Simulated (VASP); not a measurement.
Cs3Hf:

```
Cs Hf
1.0
     5.34154    0.00000    0.00000
     0.00000    5.34154    0.00000
     0.00000    0.00000    5.34154
Cs Hf
3 1
Direct
  0.00000 0.50000 0.50000
  0.50000 0.00000 0.50000
  0.50000 0.50000 0.00000
  0.00000 0.00000 0.00000
```

```yaml
Program: VASP 6.6.1
Task: relaxation of cell and atoms
Functional: PBE
Potentials_or_basis: VASP PAW PBE potentials, release 64 (Cs_sv, Hf_pv)
Cutoff: 600 eV
k_mesh: 4 × 4 × 4
Occupations: gaussian, width 0.1 eV
Spin: no spin polarisation
```

At the start: pressure 4.5 GPa; volume 38.10 Å³/atom.

Where does the relaxation end?

Over 5 steps the energy falls by 242.9 meV/atom and the volume is 63.84 Å³/atom (+67.6 %); space group Pm-3m (No. 221, to 0.1 Å) before and after.

Step by step:
| step | energy change (eV) | largest force (eV/Å) | pressure (GPa) | volume (Å³) |
| --- | --- | --- | --- | --- |
| 1 | 0.0000 | 0.0000 | 4.51 | 152.40 |
| 2 | -0.5211 | 0.0000 | 2.42 | 177.28 |
| 3 | -0.9203 | 0.0000 | 0.58 | 224.60 |
| 4 | -0.9687 | 0.0000 | 0.12 | 247.49 |
| 5 | -0.9715 | 0.0000 | 0.00 | 255.36 |

Final structure:
```yaml
crystal:
  lattice:
    - [6.34431, 0.00000, 0.00000]
    - [0.00000, 6.34431, 0.00000]
    - [0.00000, 0.00000, 6.34431]
  atoms:
    - { symbol: Cs, position: [0.00000, 0.50000, 0.50000] }
    - { symbol: Cs, position: [0.50000, 0.00000, 0.50000] }
    - { symbol: Cs, position: [0.50000, 0.50000, 0.00000] }
    - { symbol: Hf, position: [0.00000, 0.00000, 0.00000] }
```

Caveat: the volume moved by over 15 % at a fixed basis, so the end points are rough; the highest band isn't always empty, so the run may have too few bands.

A run of the PBE cell relaxation behind this (4 atoms in its input) took 2.3 min (wall time) on one MPI rank of Intel Xeon 6975P-C (Granite Rapids). Launch command: `mpirun -np 1 vasp_std > vasp.out`. The host was shared with other jobs.

Follow-up:

The output of the VASP run above holds a warning:

```
Your highest band is occupied at some k-points! Unless you are
performing a calculation for an insulator or semiconductor, without
unoccupied bands, you have included TOO FEW BANDS!! Please increase
the parameter NBANDS in file INCAR to ensure that the highest band
is unoccupied at all k-points. It is always recommended to include
a few unoccupied bands to accelerate the convergence of
molecular-dynamics runs (even for insulators or semiconductors),
since the presence of unoccupied bands improves wavefunction
prediction and helps to suppress 'band-crossings'.
```

With 22 bands the highest one wasn't always empty. A run without an empty band can't tell whether further states should be occupied, and if they should, its results are off.

The run was repeated with this line in the INCAR, and nothing else changed:

```
NBANDS = 31
```

The warning no longer appears.

|  | first run | second run |
| --- | --- | --- |
| relaxed volume per atom (Å³) | 63.84 | 63.82 |
| relaxed length of the first cell vector (Å) | 6.344 | 6.343 |

Here the values hardly move, which could only be known by checking.

Both runs used VASP 6.6.1, the later one in a build with local bug fixes. The second took 238 s on one core of an Intel Xeon 6975P-C, on a shared host.
